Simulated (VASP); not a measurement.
# As5S (F-43m) in VASP: further runs

The runs below take As5S through single point, relaxation of cell and atoms, with PBE.

Everything below comes from runs of VASP 6.6.1. Logs are shortened: lines on timing, memory, paths and dates and some standing lists are left out, and cuts for length are marked.

**1. The cell of the first run**

It takes space group F-43m (No. 216, cubic). Conventional cell: a = 7.846 Å, b = 7.846 Å, c = 7.846 Å, α = 90.00°, β = 90.00°, γ = 90.00°. As (site symmetry -43m) has 12 As at 3.27 Å and 4 S at 3.40 Å within 4.3 Å. As (site symmetry 3m) has 9 As at 2.63 to 3.27 Å and 3 S at 3.24 Å within 3.5 Å. Within 4.3 Å of S (site symmetry -43m) lie 16 As at 3.24 to 3.40 Å.

**2. Single point, PBE**

INCAR reads:

```
PREC     = Accurate       # precision mode
ENCUT    = 520            # plane-wave cutoff, eV
EDIFF    = 1E-6           # SCF threshold, eV
ISMEAR   = 0              # smearing method
SIGMA    = 0.1            # smearing width, eV
LREAL    = False          # projectors in reciprocal space
LASPH    = True           # aspherical terms in the spheres
NELM     = 80             # most SCF steps
ALGO     = Normal         # electronic algorithm
ISIF     = 2              # what is computed and relaxed
LWAVE    = False          # write WAVECAR
LCHARG   = False          # write CHGCAR
GGA      = PE             # functional
NBANDS   = 24             # bands
```

KPOINTS reads:

```
regular mesh
0
Gamma
  4 4 4
```

POSCAR reads:

```
As5S
1.0
    0.0000000000      3.9230370444      3.9230370444
    3.9230370444      0.0000000000      3.9230370444
    3.9230370444      3.9230370444      0.0000000000
As S
5 1
Direct
    0.2500000000      0.2500000000      0.2500000000
    0.1051845262      0.6316051579      0.6316051579
    0.6316051579      0.6316051579      0.6316051579
    0.6316051579      0.6316051579      0.1051845262
    0.6316051579      0.1051845262      0.6316051579
    0.0000000000      0.0000000000      0.0000000000
```

Potentials or basis: VASP PAW PBE potentials, release 64 (As, S).

Started as:

```sh
$ cat potpaw_PBE.64/As/POTCAR potpaw_PBE.64/S/POTCAR > POTCAR
$ mpirun -np 1 vasp_std > vasp.out
```

OUTCAR:

```text
PREC = Accurate
   ENCUT = 520
   EDIFF = 1E-6
   ISMEAR = 0
   LREAL = False
   LASPH = True
   NELM = 80
   ISIF = 2
   GGA = PE

 ion  position               nearest neighbor table
   1  0.250  0.250  0.250-
   2  0.105  0.632  0.632-   3 2.63   4 2.63   5 2.63   3 2.92   4 2.92   5 2.92
   3  0.632  0.632  0.632-   2 2.63   4 2.63   5 2.63   4 2.92   5 2.92   2 2.92
   4  0.632  0.632  0.105-   2 2.63   3 2.63   5 2.63   3 2.92   5 2.92   2 2.92
   5  0.632  0.105  0.632-   2 2.63   3 2.63   4 2.63   4 2.92   3 2.92   2 2.92
   6  0.000  0.000  0.000-

  LATTYP: Found a face centered cubic cell.
 ALAT       =     7.8460740888

  Lattice vectors:

 A1 = (   0.0000000000,   3.9230370444,   3.9230370444)
 A2 = (   3.9230370444,   0.0000000000,   3.9230370444)
 A3 = (   3.9230370444,   3.9230370444,   0.0000000000)

Analysis of symmetry for initial positions (statically):
=====================================================================
 Subroutine PRICEL returns:
 Original cell was already a primitive cell.

 Routine SETGRP: Setting up the symmetry group for a
 face centered cubic supercell.

 Subroutine GETGRP returns: Found 24 space group operations
 (whereof 24 operations were pure point group operations)
 out of a pool of 48 trial point group operations.

The static configuration has the point symmetry T_d .

Analysis of symmetry for dynamics (positions and initial velocities):
=====================================================================
 Subroutine PRICEL returns:
 Original cell was already a primitive cell.

 Routine SETGRP: Setting up the symmetry group for a
 face centered cubic supercell.

 Subroutine GETGRP returns: Found 24 space group operations
 (whereof 24 operations were pure point group operations)
 out of a pool of 48 trial point group operations.

The dynamic configuration has the point symmetry T_d .

 Subroutine INISYM returns: Found 24 space group operations
 (whereof 24 operations are pure point group operations),
 and found     1 'primitive' translations

----------------------------------------------------------------------------------------

                                     Primitive cell

  volume of cell :     120.7528

  direct lattice vectors                    reciprocal lattice vectors
     0.000000000  3.923037044  3.923037044    -0.127452276  0.127452276  0.127452276
     3.923037044  0.000000000  3.923037044     0.127452276 -0.127452276  0.127452276
     3.923037044  3.923037044  0.000000000     0.127452276  0.127452276 -0.127452276

  length of vectors
     5.548012194  5.548012194  5.548012194     0.220753818  0.220753818  0.220753818

  position of ions in fractional coordinates (direct lattice)
     0.250000000  0.250000000  0.250000000
     0.105184526  0.631605158  0.631605158
     0.631605158  0.631605158  0.631605158
     0.631605158  0.631605158  0.105184526
     0.631605158  0.105184526  0.631605158
     0.000000000  0.000000000  0.000000000

  ion indices of the primitive-cell ions
   primitive index   ion index
                 1           1
                 2           2
                 3           3
                 4           4
                 5           5
                 6           6

----------------------------------------------------------------------------------------

 KPOINTS: regular mesh

Automatic generation of k-mesh.
 Grid dimensions read from file:
 generate k-points for:    4    4    4

 Generating k-lattice:

  Cartesian coordinates                     Fractional coordinates (reciprocal lattice)
    -0.031863069  0.031863069  0.031863069     0.250000000  0.000000000  0.000000000
     0.031863069 -0.031863069  0.031863069     0.000000000  0.250000000  0.000000000
     0.031863069  0.031863069 -0.031863069     0.000000000  0.000000000  0.250000000

  Length of vectors
     0.055188454  0.055188454  0.055188454

  Shift w.r.t. Gamma in fractional coordinates (k-lattice)
     0.000000000  0.000000000  0.000000000

 Subroutine IBZKPT returns following result:
 ===========================================

 Found      8 irreducible k-points:

 Following reciprocal coordinates:
            Coordinates               Weight
  0.000000  0.000000  0.000000      1.000000
  0.250000  0.000000  0.000000      8.000000
  0.500000  0.000000  0.000000      4.000000
  0.250000  0.250000  0.000000      6.000000
  0.500000  0.250000  0.000000     24.000000
 -0.250000  0.250000  0.000000     12.000000
  0.500000  0.500000  0.000000      3.000000
 -0.250000  0.500000  0.250000      6.000000
   k-points           NKPTS =      8   k-points in BZ     NKDIM =      8   number of bands    NBANDS=     24
   number of dos      NEDOS =    301   number of ions     NIONS =      6
   total plane-waves  NPLWV =  74088
   dimension x,y,z NGX =    42 NGY =   42 NGZ =   42
   dimension x,y,z NGXF=    84 NGYF=   84 NGZF=   84
   ions per type =               5   1
   NGX,Y,Z   is equivalent  to a cutoff of  12.59, 12.59, 12.59 a.u.
   NGXF,Y,Z  is equivalent  to a cutoff of  25.17, 25.17, 25.17 a.u.
 SYSTEM =  unknown system
   PREC   = accura    normal or accurate (medium, high low for compatibility)
   ISTART =      0    job   : 0-new  1-cont  2-samecut
   ICHARG =      2    charge: 1-file 2-atom 10-const
   ISPIN  =      1    spin polarized calculation?
   LNONCOLLINEAR =      F non collinear calculations
   LSORBIT =      F    spin-orbit coupling
   LASPH  =      T    aspherical Exc in radial PAW
   ENCUT  =  520.0 eV  38.22 Ry    6.18 a.u.  10.32 10.32 10.32*2*pi/ulx,y,z
   NELM   =     80;   NELMIN=  2; NELMDL= -5     # of ELM steps
   EDIFF  = 0.1E-05   stopping-criterion for ELM
   LREAL  =      F    real-space projection
   EDIFFG = 0.1E-04   stopping-criterion for IOM
   NSW    =      0    number of steps for IOM
   IBRION =     -1    ionic relax: 0-MD 1-quasi-New 2-CG
   NFREE  =      0    steps in history (QN), initial steepest desc. (CG)
   ISIF   =      2    stress and relaxation
   ISYM   =      2    0-nonsym 1-usesym 2-fastsym
   POTIM  = 0.5000    time-step for ionic-motion
   TEBEG  =    0.0;   TEEND  =   0.0 temperature during run
   PSTRESS=    0.0 pullay stress
   NELECT =      31.0000    total number of electrons
   NUPDOWN=      -1.0000    fix difference up-down
   EMIN   =  10.00;   EMAX   =-10.00  energy-range for DOS
   EFERMI =   0.00;   METHOD = LEGACY
   ISMEAR =     0;   SIGMA  =   0.10  broadening in eV -4-tet -1-fermi 0-gaus
   EFERMI_NEDOS =   21; number of points for ismear=-14 and -15
   IALGO  =     38    algorithm
   IMIX   =      4    mixing-type and parameters
     AMIX     =   0.40;   BMIX     =  1.00
     AMIX_MAG =   1.60;   BMIX_MAG =  1.00
  volume/ion in A,a.u.               =      20.13       135.81
  Fermi-wavevector in a.u.,A,eV,Ry     =   1.040470  1.966204 14.729372  1.082578
  Thomas-Fermi vector in A             =   2.175047
   LORBIT       =      0    0 simple, 1 ext, 2 COOP (PROOUT), +10 PAW based schemes
   GGA     = PE    functional components
   LHFCALC =     F    Hartree Fock is set to
   AEXX    =    0.0000 exact exchange contribution
   IVDW    =     0    specifies the selected vdW correction
   LEPSILON=     F    determine dielectric tensor
   LRPA    =     F    only Hartree local field effects (RPA)
 non-spin polarized calculation
 Gauss-broadening in eV      SIGMA  =   0.10
  energy-cutoff  :      520.00
  volume of cell :      120.75
 maximum number of plane-waves:      3287
 NGX is ok and might be reduce to    42
   NGX = 21   NGY = 21   NGZ = 21

 number of electron      31.0000005 magnetization

 Free energy of the ion-electron system (eV)
  ---------------------------------------------------
  ext. energy  EPLUGINS =         0.00000000
  ---------------------------------------------------
  free energy    TOTEN  =       -23.31873779 eV

  energy without entropy =      -23.29798786  energy(sigma->0) =      -23.30836282

 E-fermi :   5.6304     XC(G=0): -10.3904

 val. band max:        5.5358048425   @ k =  -0.2500   0.5000   0.2500
 cond. band min:       5.7226956963   @ k =   0.5000   0.2500   0.0000
 fundamental gap:      0.1868908538
 Fermi energy:         5.6304471418

 k-point     1 :       0.0000    0.0000    0.0000
  band No.  band energies     occupation
      1      -9.4784      2.00000
      2      -5.7837      2.00000
      3      -4.3908      2.00000
      4      -3.6908      2.00000
      5      -3.6908      2.00000
      6      -3.6908      2.00000
[... 16 lines left out ...]
     23      11.9518      0.00000
     24      11.9518      0.00000

 k-point     2 :       0.2500    0.0000    0.0000
  band No.  band energies     occupation
      1      -9.1299      2.00000
      2      -6.1438      2.00000
      3      -5.2936      2.00000
      4      -4.0102      2.00000
      5      -3.8193      2.00000
      6      -3.8193      2.00000
[... 16 lines left out ...]
     23      11.3869      0.00000
     24      11.3869      0.00000

 k-point     3 :       0.5000    0.0000    0.0000
  band No.  band energies     occupation
      1      -8.5113      2.00000
      2      -7.1145      2.00000
      3      -5.5992      2.00000
      4      -4.2009      2.00000
      5      -3.9307      2.00000
      6      -3.9307      2.00000
[... 16 lines left out ...]
     23      10.8429      0.00000
     24      10.8429      0.00000

 k-point     4 :       0.2500    0.2500    0.0000
  band No.  band energies     occupation
      1      -9.0103      2.00000
      2      -6.0986      2.00000
      3      -5.3614      2.00000
      4      -4.4259      2.00000
      5      -4.0498      2.00000
      6      -4.0498      2.00000
[... 16 lines left out ...]
     23      11.0744      0.00000
     24      11.0744      0.00000

 k-point     5 :       0.5000    0.2500    0.0000
  band No.  band energies     occupation
      1      -8.3728      2.00000
      2      -6.7593      2.00000
      3      -6.0763      2.00000
      4      -5.0025      2.00000
      5      -4.1508      2.00000
      6      -3.6004      2.00000
[... 16 lines left out ...]
     23       9.2746      0.00000
     24      10.6688      0.00000

 k-point     6 :      -0.2500    0.2500    0.0000
  band No.  band energies     occupation
      1      -8.6166      2.00000
      2      -6.4460      2.00000
      3      -6.1321      2.00000
      4      -4.7802      2.00000
      5      -3.9426      2.00000
      6      -3.4987      2.00000
[... 16 lines left out ...]
     23       9.5404      0.00000
     24      10.7707      0.00000

 k-point     7 :       0.5000    0.5000    0.0000
  band No.  band energies     occupation
      1      -8.0976      2.00000
      2      -7.0120      2.00000
      3      -5.9176      2.00000
      4      -5.0650      2.00000
      5      -4.3354      2.00000
      6      -4.3354      2.00000
[... 16 lines left out ...]
     23      10.6768      0.00000
     24      10.6768      0.00000

 k-point     8 :      -0.2500    0.5000    0.2500
  band No.  band energies     occupation
      1      -8.0553      2.00000
      2      -6.6562      2.00000
      3      -6.5385      2.00000
      4      -5.5922      2.00000
      5      -3.8849      2.00000
      6      -3.5383      2.00000
[... 16 lines left out ...]
     23       8.7735      0.00000
     24       8.7887      0.00000

------------------------ aborting loop because EDIFF is reached ----------------------------------------

  FORCE on cell =-STRESS in cart. coord.  units (eV):
  Direction    XX          YY          ZZ          XY          YZ          ZX
  --------------------------------------------------------------------------------------
  -------------------------------------------------------------------------------------
  Total        0.1035332      0.1035332      0.1035332      0.0000000     -0.0000000     -0.0000000
  in kB        1.3737030      1.3737030      1.3737030      0.0000000     -0.0000000     -0.0000000
  external PRESSURE =       1.3737030 kB  Pullay stress =       0.0000000 kB

 VOLUME and BASIS-vectors are now :
 -----------------------------------------------------------------------------
  energy-cutoff  :      520.00
  volume of cell :      120.75
      direct lattice vectors                 reciprocal lattice vectors
     0.000000000  3.923037044  3.923037044    -0.127452276  0.127452276  0.127452276
     3.923037044  0.000000000  3.923037044     0.127452276 -0.127452276  0.127452276
     3.923037044  3.923037044  0.000000000     0.127452276  0.127452276 -0.127452276

 POSITION                                       TOTAL-FORCE (eV/Angst)
 -----------------------------------------------------------------------------------
      1.96152      1.96152      1.96152        -0.000000      0.000000      0.000000
      4.95562      2.89045      2.89045        -0.027419      0.027419      0.027419
      4.95562      4.95562      4.95562        -0.027419     -0.027419     -0.027419
      2.89045      2.89045      4.95562         0.027419      0.027419     -0.027419
      2.89045      4.95562      2.89045         0.027419     -0.027419      0.027419
      0.00000      0.00000      0.00000        -0.000000      0.000000      0.000000
 -----------------------------------------------------------------------------------
    total drift:                                0.000000      0.000000      0.000000

  FREE ENERGIE OF THE ION-ELECTRON SYSTEM (eV)
  ---------------------------------------------------
  free  energy   TOTEN  =       -23.3187377890 eV

  energy  without entropy=      -23.2979878564  energy(sigma->0) =      -23.30836282
```

Run time: 19 s. Hardware: 1 thread of Intel Xeon Platinum 8559C (Emerald Rapids), shared host; peak memory 0.24 GiB.

What came out:

| Item | Value |
| --- | --- |
| Free energy | -23.3187 eV |
| Pressure | 0.1 GPa |
| Largest force | 0.047 eV/Å |

Forces on the atoms (eV/Å):
```
As   0.000  0.000  0.000
As  -0.027  0.027  0.027
As  -0.027 -0.027 -0.027
As   0.027  0.027 -0.027
As   0.027 -0.027  0.027
S    0.000  0.000  0.000
```

(Continued in part 2 of 2.)

Follow-up:

There is a warning in the output of one of the VASP runs behind these results (As5S, PBE, 4×4×4 mesh; its input isn't in this part, but step 2 starts from its relaxed cell):

```
Your highest band is occupied at some k-points! Unless you are
performing a calculation for an insulator or semiconductor, without
unoccupied bands, you have included TOO FEW BANDS!! Please increase
the parameter NBANDS in file INCAR to ensure that the highest band
is unoccupied at all k-points. It is always recommended to include
a few unoccupied bands to accelerate the convergence of
molecular-dynamics runs (even for insulators or semiconductors),
since the presence of unoccupied bands improves wavefunction
prediction and helps to suppress 'band-crossings'.
```

With 19 bands the highest one wasn't always empty. A run without an empty band can't tell whether further states should be occupied, and if they should, its results are off.

So the calculation was run again with this line in the INCAR, all else as before:

```
NBANDS = 27
```

The warning no longer appears.

|  | first run | second run |
| --- | --- | --- |
| relaxed volume per atom (Å³) | 20.13 | 20.10 |
| relaxed length of the first cell vector (Å) | 5.548 | 5.546 |

Here the values hardly move, which could only be known by checking.

Both runs used VASP 6.6.1, the later one in a build with local bug fixes. The second took 188 s on one core of an Intel Xeon 6975P-C, on a shared host.
